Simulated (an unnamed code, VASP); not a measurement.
# Se (Selenium): VASP beside the unnamed code, part 2 of 2

Aim: how closely do two programs agree when they are given the same cell, functional and k mesh? The cell is taken from a series of runs on this material, whose earlier steps may have relaxed, scaled, displaced or heated it; both programs get it as it stands.

VASP 6.6.1 and the unnamed code.

So far: Starting point; VASP: G0W0 gap, PBE.

## Step 3: unnamed code: G0W0 gap, PBE

Level of this step: the unnamed code beside VASP: G0W0 on Kohn-Sham DFT, plane waves, PBE (unnamed code).

The unnamed code runs on its PAW soft_1 files.

The same cell, functional and mesh now go to the unnamed code, which takes its cutoff from its data sets.

Contents of input.yaml:

```yaml
crystal:
  lattice:
    - [4.0682621775, 0.0, 0.0]
    - [-2.0341310888, 3.523218395, 0.0]
    - [0.0, 0.0, 5.1274373202]
  atoms:
    - { symbol: Se, position: [0.2473091893, 0.0, 0.3333333333] }
    - { symbol: Se, position: [0.0, 0.2473091893, 0.6666666667] }
    - { symbol: Se, position: [0.7526908107, 0.7526908107, 0.0] }
kpoints:
  mp_grid: { grid: [6, 6, 4] }
hamiltonian:
  xc: pbe
  pseudopotentials: { kind: paw, paw: { folder: soft_1 } }
scf:
  occupations: { method: fixed }
gw:
  n_empty_bands: 219
  ecut_chi: 120
  qp_bands: [v2, c2]
  qp_kpoints: band_edges
  screening: { model: contour_deformation }
```

On the command line:

```bash
> dft run input.yaml --threads 3 --pin off --max-ram 92160MiB --backend cuda --events-out ev --progress --plain --runs-dir out --devices 1 --max-vram 13GiB
```

Numbers of over 12 decimals in the logs are rounded to 6 here.

The program printed:

```text
GPUs: using 1 of 1 available (devices: 1).
Engine: dft, x86_64-unknown-linux-gnu
Pseudopotentials: kind: paw
Pseudopotential: Se, paw, valence charge 16, recommended cutoff 420 eV (normal), soft_1/Se.paw
Functional definition: PBE
  parameter kappa = 0.804
  parameter beta = 0.066725
  exchange = pbe_x(kappa = kappa, mu = beta*pi^2/3)
  correlation = pbe_c(beta = beta)
device memory: the entry about to start is reckoned to put 0.9 GiB on a device that reports 48.8 GiB free (of which the cap on the GPU budget leaves the run 13.0 GiB)
GPU FFT provider: cuFFT
GPU libraries: cuBLAS 13.8.2, cuFFT 12.4.0, cuSOLVER 12.3.4
Crystal: 3 atoms, lattice volume = 73.493 Å³
Basis set: ecut = 420 eV, 1421 PW (Γ)
Bands: 29, of which v1, the nominal top of the filled ones, is band 24 counted from 1 (23 counted from 0)
Symmetry: 6 space group operations
Space group: P3121 (ITA 152), of the structure as read, at distance tolerance 4.2e-5 Å
k-points: 24 of 144 (time reversal used)
Non-local potential: Se, projectors of the file, l = 0: 2, l = 1: 2, l = 2: 3, l = 3: 1
PAW form: soft (Blöchl's): semilocal exchange-correlation on the pseudo side does not see the compensation charge
PAW one-centre angular grid: Se, 590 points (default); XC on 64 Gauss nodes
Initial density: superposition of atomic densities (chi_scale 0.1, normalization cell)
Initial wavefunctions: pseudopotential atomic-orbital guess
GPU buffer pool allocated for 32400 grid points (all kernels)
GPU transforms: local potential and band sums: pruned to the plane-wave sphere, on 27×27×36
Functional: x = pbe(κ = 0.804, μ = 0.219515), c = pbe(β = 0.066725)
SCF iter   1: F=—  HF=-16407.230714 eV  |F-HF|=—  |Δ(HF+E_count)|=         —  Δρ=2.67e-2  dr2=3.11e-1  ethr=3.10e-3  ⟨swp⟩=4.9  Hψ=2489  notcnv=0  defer=49
preconditioner: auto → Resta (q_TF=auto, 2.541 Å⁻¹)  ε∞=4.1  [insulator: Δε(μ)=0.647 eV  Ē_g=10.409 eV  n_scr=22 (ndim 8)  ℏωp=18.4 eV  f_vac=0.021  ε∞_Penn≈4.1]
SCF iter   2: F=—  HF=-16407.188386 eV  |F-HF|=—  |Δ(HF+E_count)|=   4.23e-2  Δρ=1.49e-2  dr2=9.84e-2  ethr=6.48e-4  ⟨swp⟩=2.0  Hψ=940  notcnv=0  defer=67
SCF iter   3: F=—  HF=-16407.177276 eV  |F-HF|=—  |Δ(HF+E_count)|=   1.11e-2  Δρ=1.48e-3  dr2=1.21e-3  ethr=2.05e-4  ⟨swp⟩=2.3  Hψ=890  notcnv=0  defer=68
SCF iter   4: F=—  HF=-16407.178071 eV  |F-HF|=—  |Δ(HF+E_count)|=   7.95e-4  Δρ=4.29e-4  dr2=9.72e-5  ethr=2.52e-6  ⟨swp⟩=2.0  Hψ=1298  notcnv=0  defer=70
SCF iter   5: F=—  HF=-16407.178044 eV  |F-HF|=—  |Δ(HF+E_count)|=   2.67e-5  Δρ=1.67e-4  dr2=2.29e-5  ethr=2.03e-7  ⟨swp⟩=2.0  Hψ=1297  notcnv=0  defer=70
SCF iter   6: F=—  HF=-16407.178079 eV  |F-HF|=—  |Δ(HF+E_count)|=   3.49e-5  Δρ=4.35e-5  dr2=1.65e-6  ethr=4.77e-8  ⟨swp⟩=2.0  Hψ=888  notcnv=0  defer=70
SCF iter   7: F=-16407.178082 eV  HF=-16407.178082 eV  |F-HF|=9.10e-8  |Δ(HF+E_count)|=   3.27e-6  Δρ=9.75e-6  dr2=5.34e-8  ethr=2.08e-10  ⟨swp⟩=7.2  Hψ=3115  notcnv=0
SCF 1 converged in 7 iterations: F = -16407.178082 eV  dr2 = 5.34e-8
  greatest PAW one-centre occupation: 1.000 electrons in one spin orbital (limit 2), on the Se atom at site 2 (counted from 0), in its partial waves of l = 2
device memory: the entry about to start is reckoned to put 0.9 GiB (of the 1.0 GiB reckoned in all, the device holds 0.1 GiB already) on a device that reports 44.1 GiB free (of which the cap on the GPU budget leaves the run 12.9 GiB)
NSCF: frozen V_eff on 24 k-points, pencils in batches of 32, up to order 116
the band table was solved once the SCF had ended and its energy, with any forces and stress, was formed, with the checks that follow a solve (2815 applications of the Hamiltonian). They found nothing against the state; the energy, forces and stress were not computed again (output.eigenvalues in the input reference)
device memory: the entry about to start is reckoned to put 4.6 GiB on a device that reports 46.8 GiB free (of which the cap on the GPU budget leaves the run 13.0 GiB)
NSCF: frozen V_eff on 24 k-points
G₀W₀ screening: q 1/24
[... further progress lines ...]
SCF converged after 7 iterations
Free energy (F): -16407.178082 eV
Harris-Foulkes:  -16407.178082 eV  (|F-HF|=9.10e-8)
Internal energy: -16407.178082 eV  (E = F + TS)
E sigma→0 (E₀):  -16407.178082 eV
Fermi energy:    7.947235 eV
--- Per-component energies (eV) ---
  E_band       = -1181.408420
  E_kinetic    = 328.669294
  E_local      = -7874.860918  (includes V_loc(G=0)·N_el)
  E_nonlocal   = -1060.340991
  E_hartree    = 4130.592879
  E_xc         = -253.981599
  E_vxc        = -269.357982  (∫ρ·V_xc dr)
  E_paw        = -6391.185716  (= ΣΔE_a)
  E_vpaw       = -566.698569  (= ΣTr[D̂ρ^β])
  E_aug_tail   = -0.001142  (compensation charges beyond the density's cutoff)
  E_ewald      = -5286.069890
  E_smearing   = -0.000000  (= −TS)
  E_closure    = 0.000000  (closes the sum)
  Σ components = -16407.178082   (vs F -16407.178082, Δ=0.00e0)
--- Band table (eV; the first three rows and the last of 24) ---
  k-point 0: bands = [... 20 lower, 4.5121, 6.0935, 6.0935, 7.4309, 9.4295, 9.4295, 10.0128, 14.3873, ... 1 higher]
  k-point 1: bands = [... 20 lower, 4.9443, 6.1402, 6.3727, 7.1989, 9.0790, 9.1223, 9.4737, 14.1554, ... 1 higher]
  k-point 2: bands = [... 20 lower, 4.8605, 6.5859, 6.6145, 6.6145, 8.9019, 8.9192, 8.9192, 13.6714, ... 1 higher]
  k-point 23: bands = [... 20 lower, 2.5144, 6.8186, 7.9472, 7.9472, 8.4838, 10.1920, 10.1920, 15.1419, ... 1 higher]
--- G₀W₀: contour deformation, 8 samples at zero and on the imaginary axis and 1 off it, 144 q-points, 219 empty bands' worth ---
  eigenvalues of the whole cell's RPA ε∞ on this k-mesh (on a slab, of 1 + 4πα/V) = 25.5945, 31.0174, 31.0174; static W/v taken at q = 0 is 0.034485
  gw.qp_kpoints: band_edges: 12 of 24 stored k-points solved, in 1 pass; an edge of the gap read off the rows below is read off those points alone
    valence top: of the k-points left out ik 20 came nearest to being solved in a further pass, in band 24 (counted from 1, as in the quasiparticle table): it holds the edge there only if its correction is more favourable than any solved in that band by at least 0.557 eV; those differ by 0.074 eV
    conduction bottom: of the k-points left out ik 1 came nearest to being solved in a further pass, in band 25 (counted from 1, as in the quasiparticle table): it holds the edge there only if its correction is more favourable than any solved in that band by at least 0.524 eV; those differ by 0.092 eV
    ik  band        ε_KS         Σx   Σc(E_QP)       V_xc       Z   E_QP_lin       E_QP  E_QP is
     0    23      6.0935   -17.0454     2.4643   -14.2000  0.6803     5.6971     5.7124  root
     0    24      7.4309   -17.3150     1.9253   -15.0006  0.7114     7.0278     7.0417  root
     0    25      9.4295   -11.5683    -3.8546   -15.5412  0.7142     9.5484     9.5477  root
     0    26      9.4295   -11.5683    -3.8546   -15.5412  0.7142     9.5484     9.5477  root
     2    23      6.6145   -17.1242     2.1230   -14.6209  0.6980     6.2201     6.2341  root
     2    24      6.6145   -17.1242     2.1230   -14.6209  0.6980     6.2201     6.2341  root
     2    25      8.9019   -11.2077    -3.4721   -14.7340  0.7241     8.9562     8.9560  root
     2    26      8.9192   -10.4542    -3.6023   -14.1086  0.7362     8.9713     8.9711  root
     3    23      6.7431   -17.3566     1.8482   -15.1349  0.7066     6.3569     6.3696  root
     3    24      7.2487   -17.1713     1.8303   -14.9609  0.7112     6.8557     6.8688  root
     3    25      9.2957   -11.2763    -3.6823   -15.0503  0.7240     9.3878     9.3874  root
     3    26      9.4275   -11.4802    -3.7431   -15.3229  0.7188     9.5276     9.5271  root
     4    23      6.7640   -17.2179     1.9509   -14.8900  0.7041     6.3738     6.3870  root
     4    24      7.0838   -17.1063     1.6096   -15.1484  0.7122     6.7258     6.7356  root
     4    25      9.1334   -11.5209    -3.4020   -14.9666  0.7249     9.1771     9.1770  root
     4    26      9.2731   -10.9253    -3.7100   -14.7161  0.7268     9.3542     9.3539  root
     7    23      6.5628   -17.0576     1.7989   -14.8885  0.7057     6.1800     6.1927  root
     7    24      7.0485   -17.3378     1.8189   -15.1462  0.7099     6.6635     6.6759  root
     7    25      9.4430   -11.1502    -3.6774   -14.9000  0.7238     9.5155     9.5153  root
     7    26      9.6636   -10.9424    -3.8308   -14.8602  0.7208     9.7510     9.7507  root
     8    23      6.3582   -16.7961     1.8592   -14.5959  0.6969     6.0070     6.0173  root
     8    24      7.4859   -16.8750     1.2096   -15.3296  0.7216     7.1419     7.1502  root
     8    25      9.2170   -11.6551    -3.3175   -14.9991  0.7269     9.2435     9.2434  root
     8    26      9.9678   -11.1962    -3.9286   -15.2177  0.7133    10.0610    10.0606  root
[...]
19    23      6.6946   -16.7238     1.5445   -14.8500  0.7071     6.3569     6.3653  root
    19    24      7.6691   -16.9349     1.0579   -15.5620  0.7235     7.3472     7.3540  root
    19    25      9.2599   -12.3232    -3.2954   -15.6658  0.7209     9.3071     9.3070  root
    19    26     10.3157   -11.4280    -3.9694   -15.4977  0.7027    10.4165    10.4160  root
    23    23      7.9472   -17.3511     1.1109   -15.9042  0.7251     7.6033     7.6113  root
    23    24      7.9472   -17.3511     1.1109   -15.9042  0.7251     7.6033     7.6113  root
    23    25      8.4838   -11.8490    -3.2684   -15.2146  0.7324     8.5814     8.5810  root
    23    26     10.1920   -11.2560    -3.9714   -15.3411  0.7067    10.3064    10.3056  root
```

It took 82 s on 1 × NVIDIA H100 80GB HBM3 (shared by up to 6 runs) with 3 threads of AMD EPYC 7R13 (Zen 3), shared host; peak memory 1.4 GiB.

Reading the cycles: dr2 is the Hartree energy of the density residual (eV), the measure of convergence; HF is the Harris–Foulkes estimate of the energy, which meets the free energy F at convergence.

## Step 4: Differences

Known differences besides the potentials themselves: fixed occupations in the unnamed code, narrow Gaussian smearing in VASP; the data sets hold 48 valence electrons in the unnamed code (on its PAW soft_1 files) and 18 in VASP; the cutoff is 420 eV in the unnamed code and 300 eV in VASP; VASP leaves aspherical gradient terms in its spheres out (LASPH is not set), the unnamed code keeps them; the unnamed code integrates over frequency by contour deformation, VASP on a grid of NOMEGA points; the unnamed code's G0W0 levels solve the quasiparticle equation, VASP's are linearised. Total energies have different zeros and are not compared.

Compared:

```tsv
quantity	unnamed code	VASP	difference
G0W0 gap on the mesh (eV)	0.97	0.97	0.00
Kohn-Sham gap under it (eV)	0.54	0.51	+0.03
```

## Step 5: What came out

* difference in G0W0 gap on the mesh (G0W0 gap, PBE): 1.9e-4 eV

In words: The difference in G0W0 gap on the mesh is 1.9e-4 eV (G0W0 gap, PBE). The data sets hold unlike numbers of valence electrons (48 in the unnamed code and 18 in VASP), so part of the differences comes from the potentials. Such differences can come from data sets, numerical settings and the points named under the comparisons, not from the functional's error against experiment.

[Lines on the potential files, build, host, timing and source positions are cut from VASP's logs without a mark.]

[Logs are printed without paths, hosts, clocks, repeated set-up lines and the standing remarks that a program may print on its own settings, such as how far it seeks lower states.]

[Hosts, paths, dates, database ids (printed as entryN), source tags and the programs' standing remarks are cut or masked in the printed files.]
